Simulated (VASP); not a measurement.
Runs of VASP 6.6.1 on Pt. The structure is that of space group P6_3/mmc (No. 194), or close to it. The cells are those of the table. 

```tsv
task	potentials or basis	cell	k mesh	cutoff (eV)	second run	gap on the mesh (eV)	pressure (GPa)	relaxed volume (Å³/atom)	largest force (eV/Å)
relaxation of cell and atoms	VASP PAW PBE potentials, release 64 (Pt)	relaxed from a = 2.753, b = 2.753, c = 9.331 Å, angles 90.0, 90.0, 120.0°, 4 atoms	9 × 9 × 2	600	-	-	-0.1	(a)	-
relaxation of cell and atoms	VASP PAW PBE potentials, release 64 (Pt)	relaxed from a = 2.894, b = 2.894, c = 9.333 Å, angles 90.0, 90.0, 120.0°, 4 atoms	6 × 6 × 2	600	-	-	0.0	15.35	-
single point	VASP PAW PBE potentials, release 64 (Pt_sv_GW)	a = 3.558, b = 3.558, c = 5.870 Å, angles 90.0, 90.0, 120.0°, 4 atoms	6 × 6 × 4	550	valence_matched	none	(c)	-	0.92
single point	VASP PAW PBE potentials, release 64 (Pt)	a = 2.757, b = 2.757, c = 9.324 Å, angles 90.0, 90.0, 120.0°, 4 atoms	9 × 9 × 2	520	-	none	0.6	-	-
single point	VASP PAW PBE potentials, release 64 (Pt)	a = 2.712, b = 2.712, c = 9.956 Å, angles 90.0, 90.0, 120.0°, 4 atoms	9 × 9 × 2	520	-	none	0.6	-	0.01
single point	VASP PAW PBE potentials, release 64 (Pt)	a = 2.894, b = 2.894, c = 9.333 Å, angles 90.0, 90.0, 120.0°, 4 atoms	9 × 9 × 2	520	-	none	-19.8	-	-
single point	VASP PAW PBE potentials, release 64 (Pt)	a = 2.753, b = 2.753, c = 9.331 Å, angles 90.0, 90.0, 120.0°, 4 atoms	6 × 6 × 2	520	-	none	0.7	-	-
single point	VASP PAW PBE potentials, release 64 (Pt)	a = 2.729, b = 2.729, c = 9.810 Å, angles 90.0, 90.0, 120.0°, 4 atoms	6 × 6 × 4	520	-	none	(b)	-	0.01
single point	VASP PAW PBE potentials, release 64 (Pt)	a = 3.558, b = 3.558, c = 5.870 Å, angles 90.0, 90.0, 120.0°, 4 atoms	6 × 6 × 4	520	-	none	123.9	-	0.85
```

Alike in all rows: level r2SCAN; no spin polarisation; smearing gaussian 0.1 eV.

**Question.** Estimate the missing entries.

**Answer.** (a) 15.39; (b) 0.5; (c) 126.5.

Caveats: some runs use coarse meshes; the PAW data sets were made with another functional, which shifts forces and pressure a little; spin-orbit coupling is left out, which moves the levels of the heavy elements; the bands computed are all filled at some k points, so no gap is given (some runs).

A k mesh can miss the band edges, and the runs leave out spin-orbit coupling on Pt.

A gap of «none» marks levels without a gap at the run's occupations.

The runs don't all hold the same shells in valence.

Wall-clock times with 4 atoms in the input: r2SCAN single point (7 runs), 44 s to 2 min each; r2SCAN cell relaxation (2 runs), 4.3 to 7 min each. They ran on one MPI rank of Intel Xeon 6975P-C (Granite Rapids) or Intel Xeon Platinum 8488C (Sapphire Rapids). Launch command: `mpirun -np 1 vasp_std > vasp.out`. The times give a sense of scale, and aren't a controlled comparison. The hosts were shared, so the times are rough.

Follow-up:

The output of one of the VASP runs behind these results (Pt, r2SCAN, 6×6×2 mesh) holds a warning:

```
Your highest band is occupied at some k-points! Unless you are
performing a calculation for an insulator or semiconductor, without
unoccupied bands, you have included TOO FEW BANDS!! Please increase
the parameter NBANDS in file INCAR to ensure that the highest band
is unoccupied at all k-points. It is always recommended to include
a few unoccupied bands to accelerate the convergence of
molecular-dynamics runs (even for insulators or semiconductors),
since the presence of unoccupied bands improves wavefunction
prediction and helps to suppress 'band-crossings'.
```

With 24 bands the highest one wasn't always empty. A run without an empty band can't tell whether further states should be occupied, and if they should, its results are off.

So the calculation was run again with this line in the INCAR, and nothing else changed:

```
NBANDS = 34
```

The warning no longer appears.

|  | first run | second run |
| --- | --- | --- |
| relaxed volume per atom (Å³) | 15.35 | 15.35 |

Here the values hardly move, which could only be known by checking.

Both runs used VASP 6.6.1, the later one in a build with local bug fixes. The second took 9.2 min on one core of an Intel Xeon 6975P-C, on a shared host.
